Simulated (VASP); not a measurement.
# ZnO (P6_3mc) in VASP: dielectric tensor with r2SCAN

Aim: the dielectric tensor of ZnO with r2SCAN.

Program: VASP 6.6.1. These are calculated values, not measurements. Logs are shortened: lines on timing, memory, paths and dates and some standing lists are left out, and cuts for length are marked.

**Measured values to compare with.**

From “Electronic structure of alkaline earth and post-transition metal oxides”, 2009, arxiv:0908.1581, for a bulk crystal of ZnO: band gap 3.37 eV.

The runs below are set against these values where they give the same quantity.

### 1 The crystal as given

It takes space group P6_3mc (No. 186, hexagonal). The conventional cell has a = 3.243 Å, b = 3.243 Å, c = 5.221 Å, α = 90.00°, β = 90.00°, γ = 120.00°. Zn (site symmetry 3m) is surrounded by 4 O at 1.97 to 1.98 Å. Around O (site symmetry 3m) lie 4 Zn at 1.97 to 1.98 Å.

### 2 Dielectric tensor, r2SCAN

Input file INCAR:

```
ALGO = Normal ; EDIFF = 1E-7
ENCUT = 520 ; ISIF = 2
ISMEAR = 0 ; KPAR = 4
LASPH = T ; LCALCEPS = T
LCHARG = F ; LMIXTAU = T
LREAL = F ; LWAVE = F
METAGGA = R2SCAN ; NELM = 60
PREC = Accurate ; SIGMA = 0.02
```

Input file KPOINTS:

```
k-points
0
Gamma
  12 12 6
```

Input file POSCAR:

```
ZnO                                     
1.0
    3.2434016471      0.0000000000      0.0000000000
   -1.6217008236      2.8088682184      0.0000000000
    0.0000000000      0.0000000000      5.2210915096
  Zn              O             
     2     2
Direct
     0.3333333300000021    0.6666666699999979    0.4994200214518116
     0.6666666699999979    0.3333333300000021    0.9994200214518116
     0.6666666699999979    0.3333333300000021    0.3795899785481893
     0.3333333300000021    0.6666666699999979    0.8795899785481893
```

Potentials or basis: VASP PAW PBE potentials, release 64 (Zn, O).

On the command line:

```bash
$ cat potpaw_PBE.64/Zn/POTCAR potpaw_PBE.64/O/POTCAR > POTCAR
$ mpirun -np 4 vasp_std > vasp.out
```

OUTCAR:

```text
EDIFF = 1E-7
   ENCUT = 520
   ISIF = 2
   ISMEAR = 0
   LASPH = T
   LREAL = F
   METAGGA = R2SCAN
   NELM = 60
   PREC = Accurate

 ion  position               nearest neighbor table
   1  0.333  0.667  0.499-   3 1.97   3 1.97   3 1.97   4 1.98
   2  0.667  0.333  0.999-   4 1.97   4 1.97   4 1.97   3 1.98
   3  0.667  0.333  0.380-   1 1.97   1 1.97   1 1.97   2 1.98
   4  0.333  0.667  0.880-   2 1.97   2 1.97   2 1.97   1 1.98

  LATTYP: Found a hexagonal cell.
 ALAT       =     3.2434016471
 C/A-ratio  =     1.6097579263

  Lattice vectors:

 A1 = (   3.2434016471,   0.0000000000,   0.0000000000)
 A2 = (  -1.6217008236,   2.8088682184,   0.0000000000)
 A3 = (   0.0000000000,   0.0000000000,   5.2210915096)

Analysis of symmetry for initial positions (statically):
=====================================================================
 Subroutine PRICEL returns:
 Original cell was already a primitive cell.

 Routine SETGRP: Setting up the symmetry group for a
 hexagonal supercell.

 Subroutine GETGRP returns: Found 12 space group operations
 (whereof  6 operations were pure point group operations)
 out of a pool of 24 trial point group operations.

The static configuration has the point symmetry C_3v.
 The point group associated with its full space group is C_6v.

Analysis of symmetry for dynamics (positions and initial velocities):
=====================================================================
 Subroutine PRICEL returns:
 Original cell was already a primitive cell.

 Routine SETGRP: Setting up the symmetry group for a
 hexagonal supercell.

 Subroutine GETGRP returns: Found 12 space group operations
 (whereof  6 operations were pure point group operations)
 out of a pool of 24 trial point group operations.

The dynamic configuration has the point symmetry C_3v.
 The point group associated with its full space group is C_6v.

 Subroutine INISYM returns: Found 12 space group operations
 (whereof  6 operations are pure point group operations),
 and found     1 'primitive' translations

----------------------------------------------------------------------------------------

                                     Primitive cell
[... 143 lines left out ...]
  free energy    TOTEN  =       -36.36745155 eV

  energy without entropy =      -36.36745155  energy(sigma->0) =      -36.36745155

 E-fermi :   0.9740     XC(G=0): -11.6660

 val. band max:        0.8551313143   @ k =   0.0000   0.0000   0.0000
 cond. band min:   10000.0000000000   @ k =   0.0000   0.0000   0.0000
 fundamental gap:   9999.1448686857
 Fermi energy:         0.9740353047

 k-point     1 :       0.0000    0.0000    0.0000
  band No.  band energies     occupation
      1     -18.2331      2.00000
      2     -17.5466      2.00000
      3      -4.9706      2.00000
      4      -4.9706      2.00000
      5      -4.9068      2.00000
      6      -4.8394      2.00000
[... 589 lines left out ...]
     21   10000.0000      0.00000
     22   10000.0000      0.00000

 [... further k-points ...]

------------------------ aborting loop because EDIFF is reached ----------------------------------------

            Ionic dipole moment: p[ion]=(     0.00000     0.00000    39.37309 ) |e| Angst

 Total electronic dipole moment: p[elc]=(    -0.00000     0.00000     4.89683 ) |e| Angst

 MACROSCOPIC STATIC DIELECTRIC TENSOR (including local field effects)
 ------------------------------------------------------
           4.239084    -0.000000    -0.000000
          -0.000000     4.239084     0.000000
          -0.000000     0.000000     4.300340
 ------------------------------------------------------

 PIEZOELECTRIC TENSOR (including local field effects) (e Angst)
          XX          YY          ZZ          XY          YZ          ZX
  --------------------------------------------------------------------------------
  x     0.00000     0.00000     0.00000     0.00000    -0.00000     1.13573
  y     0.00000     0.00000     0.00000     0.00000     1.13559    -0.00000
  z     1.08828     1.08828    -2.20871    -0.00000     0.00000     0.00000

 PIEZOELECTRIC TENSOR (including local field effects) (C/m^2)
          XX          YY          ZZ          XY          YZ          ZX
  --------------------------------------------------------------------------------
  x     0.00000     0.00000     0.00000     0.00000    -0.00000     0.38255
  y     0.00000     0.00000     0.00000     0.00000     0.38251    -0.00000
  z     0.36657     0.36657    -0.74397    -0.00000     0.00000     0.00000

 BORN EFFECTIVE CHARGES (including local field effects) (in |e|, cummulative output)
 ---------------------------------------------------------------------------------
 ion    1
    1     2.06358    -0.00000     0.00000
    2    -0.00000     2.06358    -0.00000
    3     0.00000     0.00000     2.11271
 ion    2
    1     2.06358    -0.00000     0.00000
    2    -0.00000     2.06358    -0.00000
    3    -0.00000     0.00000     2.11271
 ion    3
    1    -2.06358     0.00000     0.00000
    2     0.00000    -2.06358     0.00000
    3     0.00000     0.00000    -2.11271
 ion    4
    1    -2.06358     0.00000     0.00000
    2     0.00000    -2.06358    -0.00000
    3    -0.00000     0.00000    -2.11271

  FORCE on cell =-STRESS in cart. coord.  units (eV):
  Direction    XX          YY          ZZ          XY          YZ          ZX
  --------------------------------------------------------------------------------------
  -------------------------------------------------------------------------------------
  Total       -0.0066843     -0.0066843      0.0002810      0.0000000      0.0000000      0.0000000
  in kB       -0.2251494     -0.2251494      0.0094658      0.0000000      0.0000000      0.0000000
  external PRESSURE =      -0.1469443 kB  Pullay stress =       0.0000000 kB

 VOLUME and BASIS-vectors are now :
 -----------------------------------------------------------------------------
  energy-cutoff  :      520.00
  volume of cell :       47.57
      direct lattice vectors                 reciprocal lattice vectors
     3.243401647  0.000000000  0.000000000     0.308318275  0.178007639  0.000000000
    -1.621700824  2.808868218  0.000000000     0.000000000  0.356015278  0.000000000
     0.000000000  0.000000000  5.221091510     0.000000000  0.000000000  0.191530832

 POSITION                                       TOTAL-FORCE (eV/Angst)
 -----------------------------------------------------------------------------------
     -0.00000      1.87258      2.60752         0.000000      0.000000      0.001337
      1.62170      0.93629      5.21806         0.000000      0.000000      0.001337
      1.62170      0.93629      1.98187        -0.000000      0.000000     -0.001337
     -0.00000      1.87258      4.59242         0.000000     -0.000000     -0.001337
 -----------------------------------------------------------------------------------
    total drift:                                0.000005     -0.000001     -0.078824

  FREE ENERGIE OF THE ION-ELECTRON SYSTEM (eV)
  ---------------------------------------------------
  free  energy   TOTEN  =       -36.3674515466 eV

  energy  without entropy=      -36.3674515466  energy(sigma->0) =      -36.36745155
```

OSZICAR:

```text
N       E                     dE             d eps       ncg     rms          rms(c)
DAV:   1     0.271384134454E+03    0.27138E+03   -0.19464E+04  3360   0.244E+03
DAV:   2    -0.151274233808E+02   -0.28651E+03   -0.27666E+03  3554   0.454E+02
DAV:   3    -0.460101747992E+02   -0.30883E+02   -0.30668E+02  3908   0.159E+02
[... 13 lines left out ...]
DMP:   9    -0.363674509624E+02   -0.37321E-06   -0.29960E-06  3784   0.379E-06   0.713E-06
DMP:  10    -0.363674512119E+02   -0.24956E-06   -0.17992E-06  3784   0.218E-06   0.447E-06
DMP:  11    -0.363674513822E+02   -0.17023E-06   -0.10904E-06  3784   0.127E-06   0.280E-06
DMP:  12    -0.363674514870E+02   -0.10480E-06   -0.68695E-07  3784   0.788E-07   0.179E-06
DMP:  13    -0.363674515466E+02   -0.59649E-07   -0.44754E-07  3784   0.496E-07   0.120E-06
   1 F= -.36367452E+02 E0= -.36367452E+02  d E =-.115323E-19
```

stdout:

```text
POSCAR found type information on POSCAR ZnO
 POSCAR found :  2 types and       4 ions
 scaLAPACK will be used
 -----------------------------------------------------------------------------
|                                                                             |
|                                                                             |
[... 111 lines left out ...]
dp_tot=( -0.220E-05  0.851E-02  0.271E-05 )  diag[e(oo)]=(    ---    4.23887    ---   )
 -----------------------------------------------------------------------------
|                                                                             |
|           W    W    AA    RRRRR   N    N  II  N    N   GGGG   !!!           |
|           W    W   A  A   R    R  NN   N  II  NN   N  G    G  !!!           |
|
```

It took 17 min on 4 MPI ranks of Intel Xeon 6975P-C (Granite Rapids), shared host; peak memory 1.7 GiB.

Results:

```
Band gap on the k mesh                  : 1.22 eV, direct
Electronic dielectric tensor (diagonal) : 4.24, 4.24, 4.30
Born charges (mean of the diagonal)     : Zn +2.08; O -2.08 e
```

Electronic dielectric tensor:
```
4.24 0.00 0.00
0.00 4.24 0.00
0.00 0.00 4.30
```

Born effective charge tensors (e):
atom 1, Zn
```
2.06 0.00 0.00
0.00 2.06 0.00
0.00 0.00 2.11
```
atom 2, Zn
```
2.06 0.00 0.00
0.00 2.06 0.00
0.00 0.00 2.11
```
atom 3, O
```
-2.06  0.00  0.00
 0.00 -2.06  0.00
 0.00  0.00 -2.11
```
atom 4, O
```
-2.06  0.00  0.00
 0.00 -2.06  0.00
 0.00  0.00 -2.11
```

Dipole moments of the cell (e·Å, modulo the quantum; the electronic one includes what the last applied field induces): ionic 0.000, 0.000, 39.373; electronic 0.000, 0.000, 4.897

Caveat: the PAW data sets were made with another functional, which shifts forces and pressure a little.

### 3 How close it comes

Step 2. Against the measured gap of ZnO, 3.37 eV (quoted in “Electronic structure of alkaline earth and post-transition metal oxides”, 2009, arxiv:0908.1581), the calculated 1.22 eV is off by -2.15 eV. So large a miss can be the level of theory's own, or it may mean another phase, state or a wrong row. The value is that of r2SCAN, without temperature or zero-point motion.

Where the log of VASP gives a gap of about 10000 eV, its empty bands hold a placeholder energy. The results here don't use that gap.

Follow-up:

The output of the VASP run above holds a warning:

```
One or more components of EFIELD_PEAD are too large for comfort. In
all probability, you are too near to the onset of Zener tunneling.
Possible SOLUTIONS:
) Choose a smaller electric field.
) Use a less dense grid of k-points.
```

The finite field is too strong for this gap and k mesh. Near the onset of Zener tunnelling the polarised state is no longer stable, and the response needn't be linear. A weaker field also needs a tight EDIFF, as the signal shrinks with it.

The run was repeated with these lines in the INCAR, all else as before:

```
EDIFF = 1E-08
EFIELD_PEAD = 0.002 0.002 0.002
```

The warning no longer appears.

|  | first run | second run |
| --- | --- | --- |
| electronic dielectric constant, mean of the diagonal | 4.26 | 4.24 |
| largest Born charge in size, mean of the diagonal (e) | 2.08 | 2.07 |

Here the values hardly move, which could only be known by checking.

Both runs used VASP 6.6.1, the later one in a build with local bug fixes. The second took 82 min on one core of an Intel Xeon 6975P-C, on a shared host.
